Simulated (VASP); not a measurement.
A run of VASP 6.6.1 is set up as follows.

File INCAR:

```
PREC = Accurate
ENCUT = 600
EDIFF = 1E-7
ISMEAR = 0
SIGMA = 0.2
LREAL = False
LASPH = True
NELM = 120
ALGO = Normal
ISIF = 3
LWAVE = False
LCHARG = False
GGA = PE
IBRION = 2
NSW = 36
EDIFFG = -0.08
GGA_COMPAT = False
NELMIN = 4
```

File KPOINTS:

```
regular mesh
0
Gamma
  5 5 2
```

File POSCAR:

```
Mg3CdS2
1.0
    3.3778483900      0.0000000000      0.0000000000
    0.0000000000      3.3778483900      0.0000000000
    0.0000000000      0.0000000000     10.2268930400
Mg Cd S
3 1 2
Direct
    0.0000000000      0.0000000000      0.8390681100
    0.0000000000      0.0000000000      0.1609318900
    0.0000000000      0.0000000000      0.5000000000
    0.5000000000      0.5000000000      0.0000000000
    0.5000000000      0.5000000000      0.3248246900
    0.5000000000      0.5000000000      0.6751753100
```

Potentials or basis: VASP PAW PBE potentials, release 64 (Mg_sv, Cd_sv_GW, S).

Run with:

```console
$ cat potpaw_PBE.64/Mg_sv/POTCAR potpaw_PBE.64/Cd_sv_GW/POTCAR potpaw_PBE.64/S/POTCAR > POTCAR
$ mpirun -np 1 vasp_std > vasp.out
```

Question: What does it give for the relaxed volume?

Answer: 18.99 Å³/atom.

Question: What does it give for the space group after relaxing (to 0.05 Å)?

Answer: P4/mmm (No. 123).

Question: Estimate the band gap on the k mesh.

Answer: Zero (band 31 reaches 5.48 eV, above the bottom of band 32 at 4.85 eV).

Question: Predict the relaxed cell.

Answer: a = 3.308 Å, b = 3.308 Å, c = 10.409 Å, α = 90.00°, β = 90.00°, γ = 90.00°.

Stress tensor (GPa, compression positive):
```
0.13 0.00 0.00
0.00 0.13 0.00
0.00 0.00 0.25
```

Caveat: the k points lie up to 0.38 Å⁻¹ apart in the final cell; the cutoff is under 1.25 times the usual one of these potentials, so pressure, stress and relaxed cells hold a basis-set (Pulay) error.

Refining the calculation:

A setting needs another look in the VASP run above. ENCUT = 600 eV leaves little margin over the default cutoff (ENMAX) of the Mg_sv potential. An incomplete basis shows most in the stress, where it acts as a false pressure (Pulay stress), and so also in a relaxed cell. The usual choice for stresses is about 1.3 times the largest ENMAX.

The run was repeated with this line in the INCAR, and nothing else changed:

```
ENCUT = 650
```

|  | first run | second run |
| --- | --- | --- |
| relaxed volume per atom (Å³) | 18.99 | 19.05 |
| relaxed length of the first cell vector (Å) | 3.308 | 3.309 |
| relaxed length of the third cell vector (Å) | 10.409 | 10.440 |

Here the values hardly move, which could only be known by checking.

Both runs used VASP 6.6.1, the later one in a build with local bug fixes that don't change this comparison. The second took 12 min on one core of an Intel Xeon 6975P-C, on a shared host.
